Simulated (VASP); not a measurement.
# GdMn with r2SCAN: from relaxation to properties, part 2 of 5

What structure does GdMn take at this level, and what are its properties? The cell is invented: it takes the structure of COD entry 1522842, TbMg (space group 221 there), with all of its atoms replaced by other elements, volume scaled by an estimate. It may not be a known or stable phase. Left out of this account: at least 1 further run (core levels: core levels are not valid at this level).

VASP 6.6.1; r2SCAN, spin-polarised from a ferromagnetic start; plane waves and PAW (Gd, Mn_pv); invented cell.

Still holding for the runs below: The magnetic state follows from one typed start and may not be the lowest. The k-mesh is coarse for a metal. Without U or exact exchange f electrons of an open shell on Gd come out too delocalised, which can shrink the cell and pin f bands at the Fermi level.

So far, moment of the cell, from the last line of the log (μB): step 2 (rough relaxation of the start cell) 11.1. The relaxed cell has a = 3.619 Å (conventional setting).

The structure was built from a prototype and need not be the compound's stable phase.

**3. Relaxing cell and atoms (r2SCAN)**

Properties are meant for the cell that this level of theory prefers, so cell and atoms are relaxed first (ISIF = 3) until forces and stress are small; EDIFFG sets the threshold.

File INCAR:

```
SYSTEM = GdMn
PREC = Accurate
ENCUT = 450
EDIFF = 1E-06
NELM = 100
ISMEAR = 0
SIGMA = 0.05
LREAL = .FALSE.
ALGO = Normal
METAGGA = R2SCAN
LASPH = .TRUE.
NBANDS = 22
ISPIN = 2
MAGMOM = 7 4
LMAXMIX = 6
LORBIT = 11
LWAVE = .FALSE.
LCHARG = .FALSE.
IBRION = 2
NSW = 60
ISIF = 3
EDIFFG = -0.01
```

File POSCAR:

```
GdMn
1.0
    3.6189852773      0.0000000000      0.0000000000
    0.0000000000      3.6189852773      0.0000000000
    0.0000000000      0.0000000000      3.6189852773
Gd Mn
1 1
Direct
    0.5000000000      0.5000000000      0.5000000000
    0.0000000000      0.0000000000      0.0000000000
```

File KPOINTS:

```
Automatic mesh
0
Gamma
5 5 5
0 0 0
```

The projector-augmented-wave data sets are Gd and Mn_pv (PBE family, release 64).

Launch:

```bash
> mpirun -np 1 vasp_std
```

The program printed:

```text
[banner, memory and clock lines left out]
running    1 mpi-ranks, on    1 nodes
 distrk:  each k-point on    1 cores,    1 groups
 distr:  one band on    1 cores,    1 groups

 POSCAR found type information on POSCAR GdMn
 POSCAR found :  2 types and       2 ions
 [... a notice as in an earlier step ...]

 LDA part: xc-table for (None), standard interpolation
 POSCAR, INCAR and KPOINTS ok, starting setup
 FFT: planning ... GRIDC
 FFT: planning ... GRID_SOFT
 FFT: planning ... GRID
 WAVECAR not read
 entering main loop
       N       E                     dE             d eps       ncg     rms          rms(c)
DAV:   1     0.156494836443E+03    0.15649E+03   -0.13879E+04  1276   0.607E+03
DAV:   2    -0.319420259871E+02   -0.18844E+03   -0.16993E+03  1170   0.555E+02
DAV:   3    -0.586304061367E+02   -0.26688E+02   -0.25981E+02  1518   0.155E+02
DAV:   4    -0.620861876424E+02   -0.34558E+01   -0.34358E+01  1716   0.425E+01
DAV:   5    -0.625936072534E+02   -0.50742E+00   -0.50142E+00  1560   0.161E+01    0.759E+01
DAV:   6    -0.593321981203E+02    0.32614E+01   -0.10435E+02  1344   0.214E+02    0.179E+02
DAV:   7    -0.594116810662E+02   -0.79483E-01   -0.57704E+00  1538   0.183E+01    0.824E+01
DAV:   8    -0.551742387768E+02    0.42374E+01   -0.63844E+01  1552   0.198E+02    0.101E+02
DAV:   9    -0.555384289424E+02   -0.36419E+00   -0.86442E+00  1334   0.637E+01    0.431E+01
DAV:  10    -0.557210967331E+02   -0.18267E+00   -0.17090E+00  1424   0.302E+01    0.347E+01
DAV:  11    -0.557152786326E+02    0.58181E-02   -0.49348E-01  1450   0.604E+00    0.250E+01
DAV:  12    -0.557078069790E+02    0.74717E-02   -0.85828E-02  1628   0.395E+00    0.181E+01
DAV:  13    -0.557026463784E+02    0.51606E-02   -0.30491E-02  1514   0.369E+00    0.158E+01
DAV:  14    -0.557033304489E+02   -0.68407E-03   -0.11755E-02  1612   0.145E+00    0.153E+01
DAV:  15    -0.557033444172E+02   -0.13968E-04   -0.25945E-03  1614   0.439E-01    0.154E+01
DAV:  16    -0.557036301748E+02   -0.28576E-03   -0.46774E-04  1350   0.342E-01    0.156E+01
DAV:  17    -0.557037280120E+02   -0.97837E-04   -0.37486E-04  1390   0.533E-01    0.158E+01
DAV:  18    -0.557036312907E+02    0.96721E-04   -0.92714E-05  1656   0.118E-01    0.159E+01
DAV:  19    -0.557036399049E+02   -0.86142E-05   -0.11985E-05  1390   0.175E-02    0.159E+01
DAV:  20    -0.557036121715E+02    0.27733E-04   -0.15857E-06   834   0.320E-02    0.160E+01
DAV:  21    -0.557036048443E+02    0.73271E-05   -0.99774E-07   706   0.174E-02    0.160E+01
DAV:  22    -0.557036389711E+02   -0.34127E-04   -0.13638E-06   754   0.221E-02    0.158E+01
DAV:  23    -0.557036372160E+02    0.17551E-05   -0.24822E-07   522   0.925E-03    0.158E+01
DAV:  24    -0.557036580788E+02   -0.20863E-04   -0.12762E-06   706   0.199E-02    0.156E+01
DAV:  25    -0.557040653923E+02   -0.40731E-03   -0.86036E-05  1282   0.958E-02    0.127E+01
DAV:  26    -0.557046099433E+02   -0.54455E-03   -0.14204E-04  1546   0.181E-01    0.824E+00
DAV:  27    -0.557048802417E+02   -0.27030E-03   -0.12465E-04  1320   0.165E-01    0.413E+00
DAV:  28    -0.557049972077E+02   -0.11697E-03   -0.84741E-05  1304   0.108E-01    0.149E+00
DAV:  29    -0.557050212464E+02   -0.24039E-04   -0.29856E-05  1500   0.127E-01    0.465E-01
DAV:  30    -0.557050232334E+02   -0.19870E-05   -0.94405E-06  1498   0.527E-02    0.139E-01
DAV:  31    -0.557050224811E+02    0.75232E-06   -0.13500E-06   800   0.168E-02
 [... a notice as in an earlier step ...]

   1 F= -.55705022E+02 E0= -.55703857E+02  d E =-.557050E+02  mag=    11.0800
 curvature:   0.00 expect dE= 0.000E+00 dE for cont linesearch  0.000E+00
 trial: gam= 0.00000 g(F)=  0.000E+00 g(S)=  0.143E-02 ort = 0.000E+00 (trialstep = 0.100E+01)
 search vector abs. value=  0.143E-02
 bond charge predicted
       N       E                     dE             d eps       ncg     rms          rms(c)
DAV:   1    -0.557710640391E+02   -0.66041E-01   -0.88216E-01  1166   0.159E+01    0.134E+01
DAV:   2    -0.557097921035E+02    0.61272E-01   -0.47322E-01  1188   0.108E+01    0.108E+01
DAV:   3    -0.557061539736E+02    0.36381E-02   -0.47470E-02  1390   0.369E+00    0.482E+00
DAV:   4    -0.557061274963E+02    0.26477E-04   -0.37841E-03  1590   0.618E-01    0.288E+00
DAV:   5    -0.557056523039E+02    0.47519E-03   -0.85798E-04  1538   0.361E-01    0.247E+00
DAV:   6    -0.557053132342E+02    0.33907E-03   -0.19902E-03  1588   0.427E-01    0.833E-01
DAV:   7    -0.557053893157E+02   -0.76081E-04   -0.46546E-04  1590   0.131E-01    0.228E-01
DAV:   8    -0.557054228987E+02   -0.33583E-04   -0.47644E-05  1448   0.601E-02    0.158E-01
DAV:   9    -0.557054346689E+02   -0.11770E-04   -0.77990E-06  1396   0.290E-02    0.215E-02
DAV:  10    -0.557054293721E+02    0.52968E-05   -0.18671E-06   872   0.202E-02    0.272E-02
DAV:  11    -0.557054311279E+02   -0.17558E-05   -0.28707E-07   494   0.143E-02    0.406E-03
DAV:  12    -0.557054320764E+02   -0.94854E-06   -0.19952E-07   590   0.565E-03
 [... a notice as in an earlier step ...]

   2 F= -.55705432E+02 E0= -.55704267E+02  d E =-.409595E-03  mag=    11.0800
 trial-energy change:   -0.000410  1 .order   -0.000494   -0.001428    0.000440
 step:   0.7085(harm=  0.7645)  dis= 0.00000  next Energy=   -55.705498 (dE=-0.476E-03)
 bond charge predicted
       N       E                     dE             d eps       ncg     rms          rms(c)
DAV:   1    -0.557109882330E+02   -0.55571E-02   -0.74925E-02  1174   0.453E+00    0.359E+00
DAV:   2    -0.557056657296E+02    0.53225E-02   -0.40198E-02  1224   0.312E+00    0.295E+00
DAV:   3    -0.557056118292E+02    0.53900E-04   -0.40534E-03  1394   0.127E+00    0.118E+00
DAV:   4    -0.557055076993E+02    0.10413E-03   -0.34465E-04  1600   0.165E-01    0.728E-01
DAV:   5    -0.557055522467E+02   -0.44547E-04   -0.64963E-05  1502   0.934E-02    0.637E-01
DAV:   6    -0.557055011194E+02    0.51127E-04   -0.15085E-04  1570   0.119E-01    0.193E-01
DAV:   7    -0.557055097292E+02   -0.86098E-05   -0.31780E-05  1556   0.438E-02    0.102E-01
DAV:   8    -0.557055041068E+02    0.56224E-05   -0.64173E-06  1270   0.162E-02    0.244E-02
DAV:   9    -0.557055028432E+02    0.12635E-05   -0.60546E-07   516   0.134E-02    0.163E-02
DAV:  10    -0.557055031992E+02   -0.35599E-06   -0.21192E-07   470   0.132E-02
 [... a notice as in an earlier step ...]

   3 F= -.55705503E+02 E0= -.55704338E+02  d E =-.480718E-03  mag=    11.0800
 curvature:  -0.36 expect dE=-0.549E-05 dE for cont linesearch -0.549E-05
 trial: gam=-0.09259 g(F)=  0.238E-65 g(S)=  0.152E-04 ort = 0.147E-03 (trialstep = 0.942E+00)
 search vector abs. value=  0.162E-06
 reached required accuracy - stopping structural energy minimisation
```

The job ended after 2.7 min (1 MPI rank of AMD EPYC 9R45, shared host; peak memory 0.17 GiB).

OUTCAR, selected parts (step 3):

```text
  LATTYP: Found a simple cubic cell.
 ALAT       =     3.6189852773

The static configuration has the point symmetry O_h .

 Found     10 irreducible k-points:

   dimension x,y,z NGX =    28 NGY =   28 NGZ =   28
   dimension x,y,z NGXF=    56 NGYF=   56 NGZF=   56

   ENCUT  =  450.0 eV  33.07 Ry    5.75 a.u.   6.26  6.26  6.26*2*pi/ulx,y,z

   NELECT =      31.0000    total number of electrons

 E-fermi :   4.3629

 spin component 1
 k-point     1 :       0.0000    0.0000    0.0000
  band No.  band energies     occupation
    ...
     16       0.4974      1.00000
     17       0.4974      1.00000
     18       1.1566      1.00000
     19       1.1566      1.00000
     20       1.1566      1.00000
     21       5.2414      0.00000
     22       5.2414      0.00000

 k-point     2 :       0.2000    0.0000    0.0000
  band No.  band energies     occupation
    ...
     16       0.6622      1.00000
     17       0.7049      1.00000
     18       1.1454      1.00000
     19       1.1454      1.00000
     20       1.2138      1.00000
     21       5.0126      0.00000
     22       5.1410      0.00000

 k-point     3 :       0.4000    0.0000    0.0000
  band No.  band energies     occupation
    ...
     17       1.0728      1.00000
     18       1.1346      1.00000
     19       1.1346      1.00000
     20       1.3061      1.00000
     21       3.2046      1.00000
     22       4.9486      0.00000

 k-point     4 :       0.2000    0.2000    0.0000
  band No.  band energies     occupation
    ...
     16       0.7490      1.00000
     17       0.8981      1.00000
     18       1.0446      1.00000
     19       1.1455      1.00000
     20       1.2448      1.00000
     21       4.9193      0.00000
     22       5.2193      0.00000

  Total        0.0145039      0.0145039      0.0145039      0.0000000     -0.0000000      0.0000000
  in kB        0.4867542      0.4867542      0.4867542      0.0000000     -0.0000000      0.0000000
  external PRESSURE =       0.4867542 kB  Pullay stress =       0.0000000 kB

  energy-cutoff  :      450.00
  volume of cell :       47.74
      direct lattice vectors                 reciprocal lattice vectors
     3.627673021  0.000000000 -0.000000000     0.275658802 -0.000000000 -0.000000000
     0.000000000  3.627673021 -0.000000000    -0.000000000  0.275658802 -0.000000000
     0.000000000  0.000000000  3.627673021     0.000000000  0.000000000  0.275658802

 POSITION                                       TOTAL-FORCE (eV/Angst)
 -----------------------------------------------------------------------------------
      1.81384      1.81384      1.81384         0.000000      0.000000      0.000000
      0.00000      0.00000      0.00000        -0.000000     -0.000000      0.000000
 -----------------------------------------------------------------------------------
    total drift:                                0.000000      0.000000      0.000000

  FREE ENERGIE OF THE ION-ELECTRON SYSTEM (eV)
  ---------------------------------------------------
  free  energy   TOTEN  =       -55.7055031992 eV

  energy  without entropy=      -55.7031732194  energy(sigma->0) =      -55.70433821

 total charge
# of ion       s       p       d       f       tot
--------------------------------------------------
    1        2.068   5.616   0.550   6.971  15.205
    2        0.397   6.199   4.840   0.000  11.436
--------------------------------------------------
tot          2.465  11.815   5.390   6.971  26.641

 magnetization (x)
# of ion       s       p       d       f       tot
--------------------------------------------------
    1       -0.009  -0.118  -0.019   6.857   6.711
    2        0.057   0.035   3.918   0.000   4.010
--------------------------------------------------
tot          0.047  -0.083   3.899   6.857  10.721

[... 4 parts as in an earlier step ...]

[... 10 further parts left out ...]
```

CONTCAR:

```
GdMn
   1.00000000000000
     3.6276730205599548    0.0000000000000000   -0.0000000000000000
     0.0000000000000000    3.6276730205599548   -0.0000000000000000
     0.0000000000000000    0.0000000000000000    3.6276730205599548
  Gd              Mn
     1     1
Direct
     0.5000000000000000    0.5000000000000000    0.5000000000000000
     0.0000000000000000    0.0000000000000000    0.0000000000000000
```

The steps of the relaxation:

```
step  energy less that of the first step (eV)  largest force (eV/Å)  pressure (GPa)  volume (Å³)
   1                                   0.0000                0.0000            0.47        47.40
   2                                  -0.0004                0.0000           -0.14        47.88
   3                                  -0.0005                0.0000            0.05        47.74
```

```
conventional cell, symmetrised  before  after  change
                         a (Å)   3.619  3.628  +0.2 %
                         b (Å)   3.619  3.628  +0.2 %
                         c (Å)   3.619  3.628  +0.2 %
              volume (Å³/atom)   23.70  23.87  +0.7 %
```

The relaxed structure:

```xyz
2
Lattice="3.6277 0.0000 0.0000 0.0000 3.6277 0.0000 0.0000 0.0000 3.6277" Properties=species:S:1:pos:R:3 pbc="T T T"
Gd    1.8138    1.8138    1.8138
Mn    0.0000    0.0000    0.0000
```

Numbers from this step:

* free energy (TOTEN): -55.7055 eV
* energy at zero smearing: -55.7043 eV
* Fermi energy: 4.363 eV
* pressure: 0.04868 GPa
* SCF cycles over all ionic steps: 53

It ends with forces that vanish by symmetry and a pressure of 0.05 GPa.

**A check: too few bands**

The log of the cell relaxation in step 3 has this warning:

```text
 -----------------------------------------------------------------------------
|                                                                             |
|           W    W    AA    RRRRR   N    N  II  N    N   GGGG   !!!           |
|           W    W   A  A   R    R  NN   N  II  NN   N  G    G  !!!           |
|           W    W  A    A  R    R  N N  N  II  N N  N  G       !!!           |
|           W WW W  AAAAAA  RRRRR   N  N N  II  N  N N  G  GGG   !            |
|           WW  WW  A    A  R   R   N   NN  II  N   NN  G    G                |
|           W    W  A    A  R    R  N    N  II  N    N   GGGG   !!!           |
|                                                                             |
|     Your highest band is occupied at some k-points! Unless you are          |
|     performing a calculation for an insulator or semiconductor, without     |
|     unoccupied bands, you have included TOO FEW BANDS!! Please increase     |
|     the parameter NBANDS in file INCAR to ensure that the highest band      |
|     is unoccupied at all k-points. It is always recommended to include      |
|     a few unoccupied bands to accelerate the convergence of                 |
|     molecular-dynamics runs (even for insulators or semiconductors),        |
|     since the presence of unoccupied bands improves wavefunction            |
|     prediction and helps to suppress 'band-crossings'.                      |
|                                                                             |
 -----------------------------------------------------------------------------
```

With 22 bands, the top one holds electrons at some k points. With no empty band above it, the run can't tell whether further states should hold some too. If they should, the Fermi level and all that follows from it are off.

The rerun has more bands. Changes to INCAR:

```diff
-NBANDS = 22
+NBANDS = 40
+KPAR = 2
```

KPAR shares the k points among the ranks. Started by `mpirun -np 2 vasp_std`, it ends with:

```text
DAV:   8    -0.557055054060E+02    0.51597E-05   -0.17823E-06  2080   0.985E-03    0.465E-02
DAV:   9    -0.557055034919E+02    0.19141E-05   -0.27397E-07  1488   0.356E-03    0.180E-02
DAV:  10    -0.557055025468E+02    0.94515E-06   -0.79286E-08  1088   0.299E-03
   3 F= -.55705503E+02 E0= -.55704338E+02  d E =-.480253E-03  mag=    11.0800
 curvature:  -0.36 expect dE=-0.455E-05 dE for cont linesearch -0.455E-05
 trial: gam=-0.08504 g(F)=  0.235E-58 g(S)=  0.127E-04 ort = 0.135E-03 (trialstep = 0.941E+00)
 search vector abs. value=  0.112E-06
 reached required accuracy - stopping structural energy minimisation
```

Before and after:

| run | bands | energy (eV) | Fermi energy (eV) | volume (Å³/atom) | lattice constant a (Å) | wall time |
| --- | --- | --- | --- | --- | --- | --- |
| first run | 22 | -55.7043 | 4.363 | 23.870 | 3.628 | 2.7 min |
| the same again | 22 | -55.7043 | 4.363 | 23.871 | 3.628 | 2.6 min |
| test | 32 | -55.7043 | 4.357 | 23.895 | 3.629 | 3 min |
| rerun | 40 | -55.7043 | 4.363 | 23.870 | 3.628 | 3 min |

The last step of the series changes these results by at most 0.006 eV, 0.026 Å³/atom and 0.002 Å, which is about how well the rerun is converged in this setting. The warning on the bands is gone from the rerun's log. The first run was on 1 MPI rank of AMD EPYC 9R45 (Zen 5), shared host. The new runs used another build of VASP 6.6.1, on 2 MPI ranks of AMD EPYC (Zen 3) in a virtual machine, shared host.

Other runs of this study shared this setting, and were rerun too:

| run | quantity | first | rerun | wall time, on various hosts |
| --- | --- | --- | --- | --- |
| r2SCAN cell relaxation, first cell vector 3.559 Å, MAGMOM 7 4 | lattice constant a (Å) | 3.619 | 3.620 | 61 s (1 rank) → 64 s (2 ranks) |
|  | moment of the cell (μB) | 11.080 | 11.081 |  |
| r2SCAN run, first cell vector 3.628 Å, MAGMOM 7 4 | moment of the cell (μB) | 11.080 | 11.080 | 92 s (1 rank) → 81 s (2 ranks) |
| r2SCAN run, first cell vector 3.628 Å, MAGMOM 6.711 4.01 | moment of the cell (μB) | 11.080 | 11.080 | 90 s (1 rank) → 75 s (2 ranks) |

The tabulated results hardly change.

(Part 2 of 5 ends here.)

[Lines on the potential files, build, host, timing and source positions are cut from VASP's logs without a mark.]

[Logs are printed without paths, hosts, clocks, repeated set-up lines and the standing remarks that a program may print on its own settings, such as how far it seeks lower states.]

[Hosts, paths, dates, database ids (printed as entryN), source tags and the programs' standing remarks are cut or masked in the printed files.]

[In band tables of VASP the shares of atoms and orbitals are scaled to a sum of 1 inside the atoms' spheres.]
